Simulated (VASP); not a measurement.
# Ba(110): what the settings do to the level below the vacuum, part 2 of 5

Aim: find which settings matter for a slab model of Ba(110), and what they cost.

VASP 6.6.1, plane waves and PAW; the level of theory is named at each step.

So far, highest filled level below the vacuum (eV): step 2 (the base run) 2.42.

### Step 3. Another mesh, mesh points along a 3, k-mesh 3×3×1

Level of this step: PBE; plane waves and PAW (Ba_sv) (VASP).

The mesh decides how well the Fermi level or the band edge is found.

Contents of INCAR:

```
SYSTEM = Ba
PREC = Normal
ENCUT = 350
EDIFF = 1E-06
NELM = 120
ISMEAR = 1
SIGMA = 0.1
LREAL = .FALSE.
ALGO = Normal
GGA = PE
NBANDS = 43
LORBIT = 11
LWAVE = .FALSE.
LCHARG = .FALSE.
NCORE = 4
IDIPOL = 3
LDIPOL = .TRUE.
DIPOL = 0.5 0.5 0.5
LVHAR = .TRUE.
LVACPOTAV = .TRUE.
```

Contents of POSCAR:

```
Ba
1.0
    3.5496760416     -2.5100000000      0.0000000000
    3.5496760416      2.5100000000      0.0000000000
    0.0000000000      0.0000000000     39.2980562493
Ba
7
Direct
    0.0000000000      0.0000000000      0.2290189607
    0.5000000000      0.5000000000      0.3193459738
    0.0000000000      0.0000000000      0.4096729869
    0.5000000000      0.5000000000      0.5000000000
    0.0000000000      0.0000000000      0.5903270131
    0.5000000000      0.5000000000      0.6806540262
    0.0000000000      0.0000000000      0.7709810393
```

Contents of KPOINTS:

```
Automatic mesh
0
Gamma
3 3 1
0 0 0
```

The projector-augmented-wave data sets are Ba_sv (PBE family, release 64).

Launch:

```console
$ mpirun -np 4 vasp_std
```

What it wrote:

```text
[banner, memory and clock lines left out]
running    4 mpi-ranks, on    1 nodes
 distrk:  each k-point on    4 cores,    1 groups
 distr:  one band on    4 cores,    1 groups

 POSCAR found type information on POSCAR Ba
 POSCAR found :  1 types and       7 ions
 LDA part: xc-table for (Slater+PW92), standard interpolation
 POSCAR, INCAR and KPOINTS ok, starting setup
 FFT: planning ... GRIDC
 FFT: planning ... GRID_SOFT
 FFT: planning ... GRID
 WAVECAR not read
 entering main loop
       N       E                     dE             d eps       ncg     rms          rms(c)
DAV:   1     0.594376061897E+03    0.59438E+03   -0.22457E+04   384   0.923E+02
DAV:   2     0.548467336130E+02   -0.53953E+03   -0.53434E+03   482   0.240E+02
DAV:   3    -0.921421906204E+01   -0.64061E+02   -0.63434E+02   448   0.861E+01
DAV:   4    -0.132789100765E+02   -0.40647E+01   -0.39622E+01   552   0.185E+01
DAV:   5    -0.134305175145E+02   -0.15161E+00   -0.14871E+00   533   0.344E+00    0.481E+00
DAV:   6    -0.221608700335E+02   -0.87304E+01   -0.84470E+01   568   0.171E+01    0.946E+00
DAV:   7    -0.121917208646E+02    0.99691E+01   -0.67099E+01   480   0.666E+00    0.320E+00
DAV:   8    -0.138531781426E+02   -0.16615E+01   -0.20194E+01   472   0.730E+00    0.398E+00
DAV:   9    -0.127575047189E+02    0.10957E+01   -0.45733E+00   448   0.322E+00    0.198E+00
DAV:  10    -0.123754631723E+02    0.38204E+00   -0.25701E+00   480   0.205E+00    0.533E-01
DAV:  11    -0.123957583407E+02   -0.20295E-01   -0.20000E-01   472   0.747E-01    0.371E-01
DAV:  12    -0.123981270177E+02   -0.23687E-02   -0.43305E-02   480   0.327E-01    0.189E-01
DAV:  13    -0.123985260791E+02   -0.39906E-03   -0.19012E-02   456   0.227E-01    0.151E-01
DAV:  14    -0.123978591552E+02    0.66692E-03   -0.38585E-03   464   0.143E-01    0.807E-02
DAV:  15    -0.123987202246E+02   -0.86107E-03   -0.19305E-03   472   0.899E-02    0.518E-02
DAV:  16    -0.123995322788E+02   -0.81205E-03   -0.14850E-03   440   0.903E-02    0.358E-02
DAV:  17    -0.123997272567E+02   -0.19498E-03   -0.65143E-04   440   0.602E-02    0.170E-02
DAV:  18    -0.123999154244E+02   -0.18817E-03   -0.14381E-04   440   0.313E-02    0.100E-02
DAV:  19    -0.123999803711E+02   -0.64947E-04   -0.46582E-05   416   0.127E-02    0.763E-03
DAV:  20    -0.124000100177E+02   -0.29647E-04   -0.19028E-05   384   0.924E-03    0.387E-03
DAV:  21    -0.124000211717E+02   -0.11154E-04   -0.14468E-05   320   0.731E-03    0.274E-03
DAV:  22    -0.124000397498E+02   -0.18578E-04   -0.63855E-06   312   0.547E-03    0.128E-03
DAV:  23    -0.124000551052E+02   -0.15355E-04   -0.96937E-07   288   0.246E-03    0.110E-03
DAV:  24    -0.124000717606E+02   -0.16655E-04   -0.76259E-07   280   0.197E-03    0.844E-04
DAV:  25    -0.124000766737E+02   -0.49131E-05   -0.24852E-07   280   0.112E-03    0.420E-04
DAV:  26    -0.124000807318E+02   -0.40581E-05   -0.17271E-07   256   0.742E-04    0.472E-04
DAV:  27    -0.124000820573E+02   -0.13255E-05   -0.87689E-08   240   0.689E-04    0.166E-04
DAV:  28    -0.124000823587E+02   -0.30140E-06   -0.36829E-08   232   0.444E-04
 [... a notice as in an earlier step ...]

   1 F= -.12400082E+02 E0= -.12396896E+02  d E =-.956006E-02
```

The job ended after 28 s (4 MPI ranks of AMD EPYC 7R43, shared host; peak memory 0.49 GiB).

OUTCAR, selected parts (step 3):

```text
The static configuration has the point symmetry D_2h.

 Found      4 irreducible k-points:

   k-points           NKPTS =      4   k-points in BZ     NKDIM =      4   number of bands    NBANDS=     43

   NELECT =      70.0000    total number of electrons

 E-fermi :   0.2481

 k-point     1 :       0.0000    0.0000    0.0000
  band No.  band energies     occupation
    ...
     31      -2.0038      2.00000
     32      -1.6282      2.00000
     33      -1.2360      2.00000
     34      -0.9356      2.00000
     35      -0.7478      2.00000
     36       0.6695     -0.00000
     37       0.6717     -0.00000
     38       0.8911     -0.00000
     39       0.9354     -0.00000
     40       1.0784     -0.00000
    ...

 k-point     2 :       0.3333    0.0000    0.0000
  band No.  band energies     occupation
    ...
     31      -0.9790      2.00000
     32      -0.7526      2.00000
     33      -0.4696      2.00000
     34      -0.1702      2.00000
     35       0.1223      2.07060
     36       0.6405     -0.00000
     37       0.6536     -0.00000
     38       0.7192     -0.00000
     39       0.7861     -0.00000
     40       0.8298     -0.00000
    ...

  Total       -1.2253458     -0.4928499      0.1431391     -0.0000000      0.0000000      0.0000000
  in kB       -2.8035335     -1.1276173      0.3274956     -0.0000000      0.0000000      0.0000000
  external PRESSURE =      -1.2012184 kB  Pullay stress =       0.0000000 kB

 POSITION                                       TOTAL-FORCE (eV/Angst)
 -----------------------------------------------------------------------------------
      0.00000      0.00000      9.00000         0.000000      0.000000      0.019342
      3.54968      0.00000     12.54968        -0.000000      0.000000     -0.043801
      0.00000      0.00000     16.09935         0.000000      0.000000      0.007296
      3.54968      0.00000     19.64903        -0.000000     -0.000000      0.000000
      0.00000      0.00000     23.19870        -0.000000      0.000000     -0.007296
      3.54968      0.00000     26.74838         0.000000      0.000000      0.043801
      0.00000      0.00000     30.29806        -0.000000      0.000000     -0.019342
 -----------------------------------------------------------------------------------
    total drift:                                0.000000      0.000000     -0.000000

  FREE ENERGIE OF THE ION-ELECTRON SYSTEM (eV)
  ---------------------------------------------------
  free  energy   TOTEN  =       -12.4000823587 eV

  energy  without entropy=      -12.3905223024  energy(sigma->0) =      -12.39689567

 vacuum level on the upper side and lower side of the slab         2.689         2.689

 total charge
# of ion       s       p       d       tot
------------------------------------------
    1        2.067   5.551   0.260   7.878
    2        2.065   5.547   0.285   7.898
    3        2.067   5.546   0.285   7.898
    4        2.066   5.548   0.282   7.897
    5        2.067   5.546   0.285   7.898
    6        2.065   5.547   0.285   7.898
    7        2.067   5.551   0.260   7.878
--------------------------------------------------
tot         14.464  38.837   1.943  55.243

[... 7 parts as in an earlier step ...]

[... 4 further parts left out ...]
```

This step gave:

* electronic cycles: 28
* free energy (TOTEN): -12.40 eV
* energy at zero smearing: -12.40 eV
* Fermi energy: 0.2481 eV
* vacuum levels: 2.689, 2.689 eV
* work functions of the upper and lower face: 2.441, 2.441 eV
* highest filled level below the vacuum: 2.441 eV

Against the base run its depth below the vacuum changes by +0.02 eV and the energy by +35.5 meV an atom.

### Step 4. Another mesh, mesh points along a 3, k-mesh 3×3×1 (run 2)

INCAR is that of step 3.

POSCAR is that of step 3.

KPOINTS is that of step 3.

Launch:

```console
$ mpirun -np 4 vasp_std
```

What it wrote:

```text
[... set-up lines as in an earlier step ...]
 entering main loop
       N       E                     dE             d eps       ncg     rms          rms(c)
[... 28 cycles as in an earlier step ...]
 [... a notice as in an earlier step ...]

   1 F= -.12400082E+02 E0= -.12396896E+02  d E =-.956006E-02
```

It took 28 s on 4 MPI ranks; peak memory 0.49 GiB; 1.8 min of CPU time.

Parts of OUTCAR (step 4):

```text
[... 6 parts as in an earlier step ...]

[... 1 further part left out ...]
[key lines of the parts left out:]
E-fermi :   0.2481
```

Against the base run its depth below the vacuum changes by +0.02 eV and the energy by +35.5 meV an atom.

### Step 5. Another mesh, mesh points along a 9, k-mesh 9×9×1

Edit INCAR of step 4 so:

```diff
@@ -14,3 +14,3 @@
 LCHARG = .FALSE.
-NCORE = 4
+KPAR = 4
 IDIPOL = 3
```

POSCAR is that of step 4.

Contents of KPOINTS:

```
Automatic mesh
0
Gamma
9 9 1
0 0 0
```

Launch:

```console
$ mpirun -np 4 vasp_std
```

What it wrote:

```text
[... set-up lines as in an earlier step ...]
 entering main loop
       N       E                     dE             d eps       ncg     rms          rms(c)
DAV:   1     0.584254962431E+03    0.58425E+03   -0.22488E+04  2462   0.921E+02
DAV:   2     0.546745419834E+02   -0.52958E+03   -0.52425E+03  2905   0.242E+02
DAV:   3    -0.977209331754E+01   -0.64447E+02   -0.63737E+02  2966   0.845E+01
DAV:   4    -0.135806962343E+02   -0.38086E+01   -0.37803E+01  3436   0.187E+01
[...]
DAV:  24    -0.126598659479E+02   -0.53790E-05   -0.20436E-07  1611   0.734E-04    0.168E-04
DAV:  25    -0.126598675951E+02   -0.16473E-05   -0.82615E-08  1635   0.468E-04    0.893E-05
DAV:  26    -0.126598681584E+02   -0.56330E-06   -0.48937E-08  1563   0.298E-04
 [... a notice as in an earlier step ...]

   1 F= -.12659868E+02 E0= -.12661065E+02  d E =0.359093E-02
```

It took 2.6 min on 4 MPI ranks; peak memory 1.7 GiB; 11 min of CPU time.

From OUTCAR (step 5):

```text
  Total        0.3446170     -0.2849477     -0.2971358      0.0000000      0.0000000      0.0000000
  in kB        0.7884675     -0.6519470     -0.6798328      0.0000000      0.0000000      0.0000000
  external PRESSURE =      -0.1811041 kB  Pullay stress =       0.0000000 kB

 POSITION                                       TOTAL-FORCE (eV/Angst)
 -----------------------------------------------------------------------------------
      0.00000      0.00000      9.00000        -0.000000      0.000000      0.055594
      3.54968      0.00000     12.54968         0.000000      0.000000     -0.070859
      0.00000      0.00000     16.09935         0.000000      0.000000      0.014495
      3.54968      0.00000     19.64903         0.000000     -0.000000      0.000000
      0.00000      0.00000     23.19870         0.000000      0.000000     -0.014495
      3.54968      0.00000     26.74838        -0.000000      0.000000      0.070859
      0.00000      0.00000     30.29806        -0.000000      0.000000     -0.055594
 -----------------------------------------------------------------------------------
    total drift:                                0.000000      0.000000     -0.000000

  FREE ENERGIE OF THE ION-ELECTRON SYSTEM (eV)
  ---------------------------------------------------
  free  energy   TOTEN  =       -12.6598681584 eV

  energy  without entropy=      -12.6634590876  energy(sigma->0) =      -12.66106513

[... 1 part as in an earlier step ...]

[... 2 further parts left out ...]
[key lines of the parts left out:]
E-fermi :   0.2308
```

Against the base run its depth below the vacuum changes by -0.04 eV and the energy by -2.2 meV an atom.

### Step 6. Comparing the runs

Times are for 4 MPI ranks of AMD EPYC 7R43, shared host. The series side by side:

| no. | mesh points along a | highest filled level below the vacuum (eV) | energy at zero smearing (eV) | time | memory (GiB) |
| --- | --- | --- | --- | --- | --- |
| 1 | 3 | 2.441 | -12.40 | 28 s | 0.49 |
| 2 | 3 | 2.441 | -12.40 | 28 s | 0.49 |
| 3 | 9 | 2.383 | -12.66 | 2.6 min | 1.7 |

### Step 7. Another vacuum, vacuum width 5

Too little vacuum lets the faces of neighbouring images overlap, and too much only costs plane waves.

INCAR is that of step 5.

Contents of POSCAR:

```
Ba
1.0
    3.5496760416     -2.5100000000      0.0000000000
    3.5496760416      2.5100000000      0.0000000000
    0.0000000000      0.0000000000     26.2980562493
Ba
7
Direct
    0.0000000000      0.0000000000      0.0950640601
    0.5000000000      0.5000000000      0.2300427067
    0.0000000000      0.0000000000      0.3650213534
    0.5000000000      0.5000000000      0.5000000000
    0.0000000000      0.0000000000      0.6349786466
    0.5000000000      0.5000000000      0.7699572933
    0.0000000000      0.0000000000      0.9049359399
```

Contents of KPOINTS:

```
Automatic mesh
0
Gamma
6 6 1
0 0 0
```

Launch:

```console
$ mpirun -np 4 vasp_std
```

What it wrote:

```text
[... set-up lines as in an earlier step ...]
 entering main loop
       N       E                     dE             d eps       ncg     rms          rms(c)
DAV:   1     0.517223200288E+03    0.51722E+03   -0.23469E+04  1190   0.974E+02
DAV:   2     0.322765722508E+02   -0.48495E+03   -0.47965E+03  1473   0.240E+02
DAV:   3    -0.110367146732E+02   -0.43313E+02   -0.42657E+02  1489   0.728E+01
DAV:   4    -0.133554690820E+02   -0.23188E+01   -0.22973E+01  1748   0.139E+01
DAV:   5    -0.134303477528E+02   -0.74879E-01   -0.73523E-01  1556   0.206E+00    0.456E+00
DAV:   6    -0.188808536198E+02   -0.54505E+01   -0.46398E+01  1844   0.127E+01    0.753E+00
DAV:   7    -0.127748392487E+02    0.61060E+01   -0.40400E+01  1532   0.519E+00    0.274E+00
DAV:   8    -0.129451552882E+02   -0.17032E+00   -0.23269E+00  1500   0.273E+00    0.517E-01
DAV:   9    -0.129391067359E+02    0.60486E-02   -0.18991E-01  1716   0.987E-01    0.259E-01
DAV:  10    -0.129390567756E+02    0.49960E-04   -0.18662E-02  1556   0.306E-01    0.147E-01
DAV:  11    -0.129397997884E+02   -0.74301E-03   -0.29370E-03  1532   0.154E-01    0.635E-02
DAV:  12    -0.129400842527E+02   -0.28446E-03   -0.47215E-04  1476   0.727E-02    0.200E-02
DAV:  13    -0.129401077371E+02   -0.23484E-04   -0.69840E-05  1548   0.253E-02    0.956E-03
DAV:  14    -0.129401126933E+02   -0.49562E-05   -0.11793E-05  1340   0.101E-02    0.337E-03
DAV:  15    -0.129401128921E+02   -0.19877E-06   -0.21499E-06  1148   0.454E-03
 -----------------------------------------------------------------------------
|                                                                             |
|           W    W    AA    RRRRR   N    N  II  N    N   GGGG   !!!           |
|           W    W   A  A   R    R  NN   N  II  NN   N  G    G  !!!           |
|           W    W  A    A  R    R  N N  N  II  N N  N  G       !!!           |
|           W WW W  AAAAAA  RRRRR   N  N N  II  N  N N  G  GGG   !            |
|           WW  WW  A    A  R   R   N   NN  II  N   NN  G    G                |
|           W    W  A    A  R    R  N    N  II  N    N   GGGG   !!!           |
|                                                                             |
|     The minimum charge density times volume of the cell along the axis      |
|     of the dipole correction is larger 1E-1, which could mean that your     |
|     workfunction is not accurate as there is no field free region in        |
|     your cell. Please consider either increasing the size of your cell      |
|     along the dipole correction (vacuum dimension) or perhaps               |
|     increasing the precision of your calculation.                           |
|                                                                             |
 -----------------------------------------------------------------------------

 [... a notice as in an earlier step ...]

   1 F= -.12940113E+02 E0= -.12942829E+02  d E =0.814975E-02
 -----------------------------------------------------------------------------
|                                                                             |
|           W    W    AA    RRRRR   N    N  II  N    N   GGGG   !!!           |
|           W    W   A  A   R    R  NN   N  II  NN   N  G    G  !!!           |
|           W    W  A    A  R    R  N N  N  II  N N  N  G       !!!           |
|           W WW W  AAAAAA  RRRRR   N  N N  II  N  N N  G  GGG   !            |
|           WW  WW  A    A  R   R   N   NN  II  N   NN  G    G                |
|           W    W  A    A  R    R  N    N  II  N    N   GGGG   !!!           |
|                                                                             |
|     The minimum charge density times volume of the cell along the axis      |
|     of the dipole correction is larger 1E-1, which could mean that your     |
|     workfunction is not accurate as there is no field free region in        |
|     your cell. Please consider either increasing the size of your cell      |
|     along the dipole correction (vacuum dimension) or perhaps               |
|     increasing the precision of your calculation.                           |
|                                                                             |
 -----------------------------------------------------------------------------

 [... a notice as in an earlier step ...]
```

It took 39 s on 4 MPI ranks; peak memory 0.97 GiB; 2.5 min of CPU time.

Parts of OUTCAR (step 7):

```text
   ENCUT  =  350.0 eV  25.72 Ry    5.07 a.u.   6.63  6.63 40.12*2*pi/ulx,y,z

   NELECT =      70.0000    total number of electrons

 E-fermi :   1.4418

 k-point     1 :       0.0000    0.0000    0.0000
  band No.  band energies     occupation
    ...
     31      -0.8636      2.00000
     32      -0.2275      2.00000
     33      -0.0721      2.00000
     34       0.4302      2.00000
     35       0.4950      2.00000
     36       1.5558     -0.06846
     37       2.1452     -0.00000
     38       2.2319     -0.00000
     39       2.3190     -0.00000
     40       2.4537     -0.00000
    ...

  Total        0.1011373     -0.4089546     -0.4609521      0.0000000      0.0000000      0.0000000
  in kB        0.3457848     -1.3982008     -1.5759786      0.0000000      0.0000000      0.0000000
  external PRESSURE =      -0.8761315 kB  Pullay stress =       0.0000000 kB

 POSITION                                       TOTAL-FORCE (eV/Angst)
 -----------------------------------------------------------------------------------
      0.00000      0.00000      2.50000         0.000000      0.000000     -0.157031
      3.54968      0.00000      6.04968        -0.000000      0.000000     -0.038752
      0.00000      0.00000      9.59935        -0.000000      0.000000      0.002309
      3.54968      0.00000     13.14903         0.000000     -0.000000      0.000000
      0.00000      0.00000     16.69870        -0.000000      0.000000     -0.002309
      3.54968      0.00000     20.24838        -0.000000      0.000000      0.038752
      0.00000      0.00000     23.79806        -0.000000      0.000000      0.157031
 -----------------------------------------------------------------------------------
    total drift:                                0.000000     -0.000000     -0.000000

  FREE ENERGIE OF THE ION-ELECTRON SYSTEM (eV)
  ---------------------------------------------------
  free  energy   TOTEN  =       -12.9401128921 eV

  energy  without entropy=      -12.9482626418  energy(sigma->0) =      -12.94282948

[... 4 parts as in an earlier step ...]

[... 13 further parts left out ...]
```

Numbers from this step:

* electronic cycles: 15
* free energy (TOTEN): -12.94 eV
* energy at zero smearing: -12.94 eV
* Fermi energy: 1.442 eV

Force by atom:

| atom | x (eV/Å) | y (eV/Å) | z (eV/Å) | size |
| --- | --- | --- | --- | --- |
| Ba1 | 0.000 | 0.000 | -0.157 | 0.157 |
| Ba2 | 0.000 | 0.000 | -0.039 | 0.039 |
| Ba3 | 0.000 | 0.000 | 0.002 | 0.002 |
| Ba4 | 0.000 | 0.000 | 0.000 | 0.000 |
| Ba5 | 0.000 | 0.000 | -0.002 | 0.002 |
| Ba6 | 0.000 | 0.000 | 0.039 | 0.039 |
| Ba7 | 0.000 | 0.000 | 0.157 | 0.157 |

The program found no flat vacuum in this gap and printed no vacuum level, so no level below the vacuum can be given.

(Part 2 of 5 ends here.)

[Lines on the potential files, build, host, timing and source positions are cut from VASP's logs without a mark.]

[Logs are printed without paths, hosts, clocks, repeated set-up lines and the standing remarks that a program may print on its own settings, such as how far it seeks lower states.]

[Hosts, paths, dates, database ids (printed as entryN), source tags and the programs' standing remarks are cut or masked in the printed files.]

[Runs that stopped without an error message from VASP are left out.]

[In band tables of VASP the shares of atoms and orbitals are scaled to a sum of 1 inside the atoms' spheres.]
